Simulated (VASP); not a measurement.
# Which face does Pb expose?

How do surface energy, work function and relaxation of Pb depend on the face?

Main program and level: VASP 6.6.1; PBE; plane waves and PAW (Pb).

### 1. Starting point

The structure is cubic, space group Fm-3m (No. 225). Conventional cell: a = 4.950 Å, b = 4.950 Å, c = 4.950 Å, α = 90.00°, β = 90.00°, γ = 90.00°. Pb has 12 Pb at 3.50 Å nearest.

Coordinates:

```
Pb
1.0
     0.00000    2.47500    2.47500
     2.47500    0.00000    2.47500
     2.47500    2.47500    0.00000
Pb
1
Cartesian
  0.0000 0.0000 0.0000
```

### 2. The bulk reference, job relaxation, k-mesh 13×13×13

The bulk crystal is relaxed first, so that the slabs are cut at this functional's lattice.

Contents of INCAR:

```
SYSTEM = Pb
PREC = Accurate
ENCUT = 420
EDIFF = 1E-06
NELM = 120
ISMEAR = 1
SIGMA = 0.15
LREAL = .FALSE.
ALGO = Normal
GGA = PE
NBANDS = 8
LORBIT = 11
LWAVE = .FALSE.
LCHARG = .FALSE.
KPAR = 4
IBRION = 2
NSW = 30
ISIF = 3
EDIFFG = -0.01
POTIM = 0.4
```

Contents of POSCAR:

```
Pb
1.0
    0.0000000000      2.4750000000      2.4750000000
    2.4750000000      0.0000000000      2.4750000000
    2.4750000000      2.4750000000      0.0000000000
Pb
1
Direct
    0.0000000000      0.0000000000      0.0000000000
```

Contents of KPOINTS:

```
Automatic mesh
0
Gamma
13 13 13
0 0 0
```

PAW data sets: Pb (PBE family, release 64).

Launch:

```
> mpirun -np 4 vasp_std
```

The log of the run:

```text
[banner, memory and clock lines left out]
running    4 mpi-ranks, on    1 nodes
 distrk:  each k-point on    1 cores,    4 groups
 distr:  one band on    1 cores,    1 groups

 POSCAR found type information on POSCAR Pb
 POSCAR found :  1 types and       1 ions
 LDA part: xc-table for (Slater+PW92), standard interpolation
 POSCAR, INCAR and KPOINTS ok, starting setup
 FFT: planning ... GRIDC
 FFT: planning ... GRID_SOFT
 FFT: planning ... GRID
 WAVECAR not read
 entering main loop
       N       E                     dE             d eps       ncg     rms          rms(c)
DAV:   1     0.890089354044E+00    0.89009E+00   -0.12960E+03  1344   0.313E+02
DAV:   2    -0.352552135092E+01   -0.44156E+01   -0.42735E+01  1824   0.312E+01
DAV:   3    -0.357075005185E+01   -0.45229E-01   -0.45192E-01  1656   0.345E+00
DAV:   4    -0.357082599414E+01   -0.75942E-04   -0.75943E-04  2160   0.152E-01
DAV:   5    -0.357082604371E+01   -0.49568E-07   -0.49377E-07  1744   0.278E-03    0.484E+00
DAV:   6    -0.356437384213E+01    0.64522E-02   -0.17909E-03  1832   0.158E-01    0.298E+00
DAV:   7    -0.356063470508E+01    0.37391E-02   -0.51420E-03  1616   0.271E-01    0.201E-01
DAV:   8    -0.356069298434E+01   -0.58279E-04   -0.74302E-05  2032   0.474E-02    0.253E-02
DAV:   9    -0.356069352483E+01   -0.54048E-06   -0.13321E-06  1936   0.537E-03
   1 F= -.35606935E+01 E0= -.35604677E+01  d E =-.356069E+01
 curvature:   0.00 expect dE= 0.000E+00 dE for cont linesearch  0.000E+00
 trial: gam= 0.00000 g(F)=  0.181E-64 g(S)=  0.191E-01 ort = 0.000E+00 (trialstep = 0.100E+01)
 search vector abs. value=  0.191E-01
 bond charge predicted
       N       E                     dE             d eps       ncg     rms          rms(c)
DAV:   1    -0.357804953887E+01   -0.17357E-01   -0.27757E-01  1648   0.182E+00    0.622E-01
DAV:   2    -0.357286919323E+01    0.51803E-02   -0.58346E-03  1592   0.420E-01    0.316E-01
DAV:   3    -0.357007245004E+01    0.27967E-02   -0.70261E-03  1584   0.286E-01    0.298E-01
DAV:   4    -0.357005956605E+01    0.12884E-04   -0.67706E-05  2016   0.496E-02    0.339E-01
DAV:   5    -0.357016715215E+01   -0.10759E-03   -0.62633E-05  1656   0.369E-02    0.536E-02
DAV:   6    -0.357016652848E+01    0.62368E-06   -0.13932E-06  2088   0.619E-03
   2 F= -.35701665E+01 E0= -.35697898E+01  d E =-.947300E-02
 trial-energy change:   -0.009473  1 .order   -0.009802   -0.019126   -0.000478
 step:   1.0288(harm=  1.0256)  dis= 0.00000  next Energy=    -3.570173 (dE=-0.948E-02)
 bond charge predicted
       N       E                     dE             d eps       ncg     rms          rms(c)
DAV:   1    -0.357018077500E+01   -0.13623E-04   -0.25179E-04  1624   0.543E-02    0.123E-02
DAV:   2    -0.357017645947E+01    0.43155E-05   -0.48387E-06  1576   0.119E-02    0.664E-03
DAV:   3    -0.357017397149E+01    0.24880E-05   -0.54501E-06  1608   0.796E-03    0.800E-03
DAV:   4    -0.357017391203E+01    0.59464E-07   -0.50885E-08   792   0.143E-03
   3 F= -.35701739E+01 E0= -.35697904E+01  d E =-.948039E-02
 curvature:  -0.51 expect dE=-0.182E-06 dE for cont linesearch -0.182E-06
 trial: gam=-0.00432 g(F)=  0.237E-64 g(S)=  0.360E-06 ort = 0.830E-04 (trialstep = 0.101E+01)
 search vector abs. value=  0.107E-09
 reached required accuracy - stopping structural energy minimisation
```

Elapsed: 4.4 s, on 4 MPI ranks of Intel Xeon 6975P-C (Granite Rapids), shared host; peak memory 0.57 GiB.

Lines that name or quote the potential files are left out of all logs, and their timing lines are given in words.

OUTCAR, selected parts (step 2):

```text
ion  position               nearest neighbor table
   1  0.000  0.000  0.000-

  LATTYP: Found a face centered cubic cell.
 ALAT       =     4.9500000000

 Subroutine GETGRP returns: Found 48 space group operations
 (whereof 48 operations were pure point group operations)

The static configuration has the point symmetry O_h .

 Found     84 irreducible k-points:

   k-points           NKPTS =     84   k-points in BZ     NKDIM =     84   number of bands    NBANDS=      8

   dimension x,y,z NGX =    24 NGY =   24 NGZ =   24
   dimension x,y,z NGXF=    48 NGYF=   48 NGZF=   48

   ENCUT  =  420.0 eV  30.87 Ry    5.56 a.u.   5.85  5.85  5.85*2*pi/ulx,y,z

   NELECT =       4.0000    total number of electrons

 k-points in reciprocal lattice and weights: Automatic mesh
   0.00000000  0.00000000  0.00000000       0.000
   0.07692308  0.00000000  0.00000000       0.004
   0.15384615  0.00000000  0.00000000       0.004
   0.23076923  0.00000000  0.00000000       0.004
   0.30769231  0.00000000  0.00000000       0.004
   0.38461538  0.00000000  0.00000000       0.004
   0.46153846  0.00000000  0.00000000       0.004
   0.07692308  0.07692308  0.00000000       0.003
   0.15384615  0.07692308  0.00000000       0.011
[...]
-0.30769231  0.46153846  0.15384615       0.011
  -0.30769231  0.46153846  0.23076923       0.011

 average (electrostatic) potential at core
       1 -43.1358

 E-fermi :   4.6099

 k-point     1 :       0.0000    0.0000    0.0000
  band No.  band energies     occupation
      1      -6.8683      2.00000
      2      11.6215      0.00000
      3      11.6215      0.00000
      4      11.6215      0.00000
      5      14.3201      0.00000
      6      15.2343      0.00000
    ...

 k-point     2 :       0.0769    0.0000    0.0000
  band No.  band energies     occupation
      1      -6.7600      2.00000
      2      10.3226      0.00000
      3      11.4829      0.00000
      4      11.4829      0.00000
      5      13.9450      0.00000
      6      15.8433      0.00000
    ...

 k-point     3 :       0.1538    0.0000    0.0000
  band No.  band energies     occupation
      1      -6.4369      2.00000
      2       8.0653      0.00000
      3      11.1435      0.00000
      4      11.1435      0.00000
      5      13.5351      0.00000
      6      16.6761      0.00000
    ...

  Total        0.0017638      0.0017638      0.0017638     -0.0000000     -0.0000000      0.0000000
  in kB        0.0888278      0.0888278      0.0888278     -0.0000000     -0.0000000      0.0000000
  external PRESSURE =       0.0888278 kB  Pullay stress =       0.0000000 kB

  energy-cutoff  :      420.00
  volume of cell :       31.81
      direct lattice vectors                 reciprocal lattice vectors
    -0.000000000  2.514939767  2.514939767    -0.198811918  0.198811918  0.198811918
     2.514939767 -0.000000000  2.514939767     0.198811918 -0.198811918  0.198811918
     2.514939767  2.514939767  0.000000000     0.198811918  0.198811918 -0.198811918

 POSITION                                       TOTAL-FORCE (eV/Angst)
 -----------------------------------------------------------------------------------
      0.00000      0.00000      0.00000         0.000000      0.000000     -0.000000
 -----------------------------------------------------------------------------------
    total drift:                                0.000000     -0.000000     -0.000000

  FREE ENERGIE OF THE ION-ELECTRON SYSTEM (eV)
  ---------------------------------------------------
  free  energy   TOTEN  =        -3.5701739120 eV

  energy  without entropy=       -3.5690233716  energy(sigma->0) =       -3.56979040

 reached required accuracy - stopping structural energy minimisation

 total charge
# of ion       s       p       d       tot
------------------------------------------
    1        1.737   1.283   0.064   3.084

[... 3 further parts left out ...]
```

CONTCAR:

```
Pb
   1.00000000000000
    -0.0000000000000000    2.5149397672767488    2.5149397672767488
     2.5149397672767488   -0.0000000000000000    2.5149397672767488
     2.5149397672767488    2.5149397672767488    0.0000000000000000
  Pb
     1
Direct
     0.0000000000000000    0.0000000000000000    0.0000000000000000
```

The data set Pb keeps the semicore shell frozen, which is cheaper and a little less accurate. The run keeps the 48 symmetry operations of its start, so it cannot find a distortion of lower symmetry.

Step by step:

| step | energy less that of the first step (eV) | largest force (eV/Å) | pressure (GPa) | volume (Å³) |
| --- | --- | --- | --- | --- |
| 1 | 0.0000 | 0.0000 | 2.15 | 30.32 |
| 2 | -0.0095 | 0.0000 | 0.05 | 31.77 |
| 3 | -0.0095 | 0.0000 | 0.01 | 31.81 |

| conventional cell, symmetrised | before | after | change |
| --- | --- | --- | --- |
| a (Å) | 4.950 | 5.030 | +1.6 % |
| b (Å) | 4.950 | 5.030 | +1.6 % |
| c (Å) | 4.950 | 5.030 | +1.6 % |
| volume (Å³/atom) | 30.32 | 31.81 | +4.9 % |

The relaxed structure:

```cif
data_structure
_symmetry_space_group_name_H-M 'P 1'
_symmetry_Int_Tables_number 1
_cell_length_a 3.5567
_cell_length_b 3.5567
_cell_length_c 3.5567
_cell_angle_alpha 60.000
_cell_angle_beta 60.000
_cell_angle_gamma 60.000
_cell_volume 31.81
loop_
_atom_site_label
_atom_site_type_symbol
_atom_site_fract_x
_atom_site_fract_y
_atom_site_fract_z
_atom_site_occupancy
Pb1 Pb 0.00000 0.00000 0.00000 1
```

Numbers from this step:

| Item | Value |
| --- | --- |
| electronic cycles | 19 |
| electrons | 4 |
| free energy (TOTEN) | -3.570 eV |
| energy at zero smearing | -3.570 eV |
| Fermi energy | 4.610 eV |
| labelled metallic, from the levels on this mesh | yes |

The run ended after 3 ionic steps, 0.009 eV below its first step, once forces and stress met EDIFFG = -0.01.

Energy at zero smearing: -3.56979 eV.

### 3. The bulk reference, job self-consistent run, k-mesh 16×16×16

Contents of INCAR:

```
SYSTEM = Pb
PREC = Normal
ENCUT = 320
EDIFF = 1E-06
NELM = 120
ISMEAR = 1
SIGMA = 0.15
LREAL = .FALSE.
ALGO = Fast
GGA = PE
NBANDS = 8
LORBIT = 11
LWAVE = .FALSE.
LCHARG = .FALSE.
KPAR = 4
```

Contents of POSCAR:

```
Pb
1.0
    0.0000000000      2.5149397673      2.5149397673
    2.5149397673      0.0000000000      2.5149397673
    2.5149397673      2.5149397673      0.0000000000
Pb
1
Direct
    0.0000000000      0.0000000000      0.0000000000
```

Contents of KPOINTS:

```
Automatic mesh
0
Gamma
16 16 16
0 0 0
```

Launch:

```
> mpirun -np 4 vasp_std
```

The log of the run:

```text
[... set-up lines as in an earlier step ...]
 entering main loop
       N       E                     dE             d eps       ncg     rms          rms(c)
DAV:   1     0.128094340865E+00    0.12809E+00   -0.10931E+03  2344   0.245E+02
DAV:   2    -0.354707691483E+01   -0.36752E+01   -0.35574E+01  3192   0.272E+01
DAV:   3    -0.358128871916E+01   -0.34212E-01   -0.34204E-01  2768   0.295E+00
DAV:   4    -0.358135463481E+01   -0.65916E-04   -0.65915E-04  3792   0.144E-01
DAV:   5    -0.358135471768E+01   -0.82870E-07   -0.82914E-07  2896   0.283E-03    0.432E+00
RMM:   6    -0.357612471037E+01    0.52300E-02   -0.12335E-03  2377   0.161E-01    0.264E+00
RMM:   7    -0.357311554473E+01    0.30092E-02   -0.54853E-03  3006   0.316E-01    0.196E-01
RMM:   8    -0.357316894254E+01   -0.53398E-04   -0.15056E-04  2884   0.745E-02    0.167E-01
RMM:   9    -0.357319539578E+01   -0.26453E-04   -0.35505E-05  2655   0.354E-02    0.103E-01
RMM:  10    -0.357319623881E+01   -0.84302E-06   -0.30455E-06  2735   0.104E-02
   1 F= -.35731962E+01 E0= -.35730898E+01  d E =-.319455E-03
```

It took 1.6 s on 4 MPI ranks; peak memory 0.45 GiB.

OUTCAR, selected parts (step 3):

```text
  LATTYP: Found a face centered cubic cell.
 ALAT       =     5.0298795346

The static configuration has the point symmetry O_h .

 Found    145 irreducible k-points:

   k-points           NKPTS =    145   k-points in BZ     NKDIM =    145   number of bands    NBANDS=      8

   dimension x,y,z NGX =    16 NGY =   16 NGZ =   16
   dimension x,y,z NGXF=    32 NGYF=   32 NGZF=   32

   ENCUT  =  320.0 eV  23.52 Ry    4.85 a.u.   5.19  5.19  5.19*2*pi/ulx,y,z

   NELECT =       4.0000    total number of electrons

 E-fermi :   4.6335

 k-point     1 :       0.0000    0.0000    0.0000
  band No.  band energies     occupation
      1      -6.8702      2.00000
      2      11.6193      0.00000
      3      11.6193      0.00000
      4      11.6193      0.00000
      5      14.3210      0.00000
      6      15.2329      0.00000
    ...

 k-point     2 :       0.0625    0.0000    0.0000
  band No.  band energies     occupation
      1      -6.7987      2.00000
      2      10.6961      0.00000
      3      11.5261      0.00000
      4      11.5261      0.00000
      5      14.0338      0.00000
      6      15.6791      0.00000
    ...

  Total       -0.0347249     -0.0347249     -0.0347249     -0.0000000     -0.0000000      0.0000000
  in kB       -1.7487939     -1.7487939     -1.7487939     -0.0000000     -0.0000000      0.0000000
  external PRESSURE =      -1.7487939 kB  Pullay stress =       0.0000000 kB

  energy-cutoff  :      320.00
  volume of cell :       31.81
      direct lattice vectors                 reciprocal lattice vectors
     0.000000000  2.514939767  2.514939767    -0.198811918  0.198811918  0.198811918
     2.514939767  0.000000000  2.514939767     0.198811918 -0.198811918  0.198811918
     2.514939767  2.514939767  0.000000000     0.198811918  0.198811918 -0.198811918

 POSITION                                       TOTAL-FORCE (eV/Angst)
 -----------------------------------------------------------------------------------
      0.00000      0.00000      0.00000         0.000000      0.000000      0.000000
 -----------------------------------------------------------------------------------
    total drift:                               -0.000000      0.000000      0.000000

  FREE ENERGIE OF THE ION-ELECTRON SYSTEM (eV)
  ---------------------------------------------------
  free  energy   TOTEN  =        -3.5731962388 eV

  energy  without entropy=       -3.5728767841  energy(sigma->0) =       -3.57308975

 total charge
# of ion       s       p       d       tot
------------------------------------------
    1        1.735   1.283   0.065   3.082

[... 2 parts as in an earlier step ...]

[... 6 further parts left out ...]
```

Numbers from this step:

```yaml
electronic_cycles: 10
free_energy_toten: -3.573 eV
energy_at_zero_smearing: -3.573 eV
fermi_energy: 4.633 eV
```

Energy at zero smearing: -3.57309 eV.

The run ends at a pressure of -0.17 GPa.

[end of part 1 of 4]

[Lines on the potential files, build, host, timing and source positions are cut from VASP's logs without a mark.]

[Logs are printed without paths, hosts, clocks, repeated set-up lines and the standing remarks that a program may print on its own settings, such as how far it seeks lower states.]

[Hosts, paths, dates, database ids (printed as entryN), source tags and the programs' standing remarks are cut or masked in the printed files.]

[Runs that stopped without an error message from VASP are left out.]

[In band tables of VASP the shares of atoms and orbitals are scaled to a sum of 1 inside the atoms' spheres.]
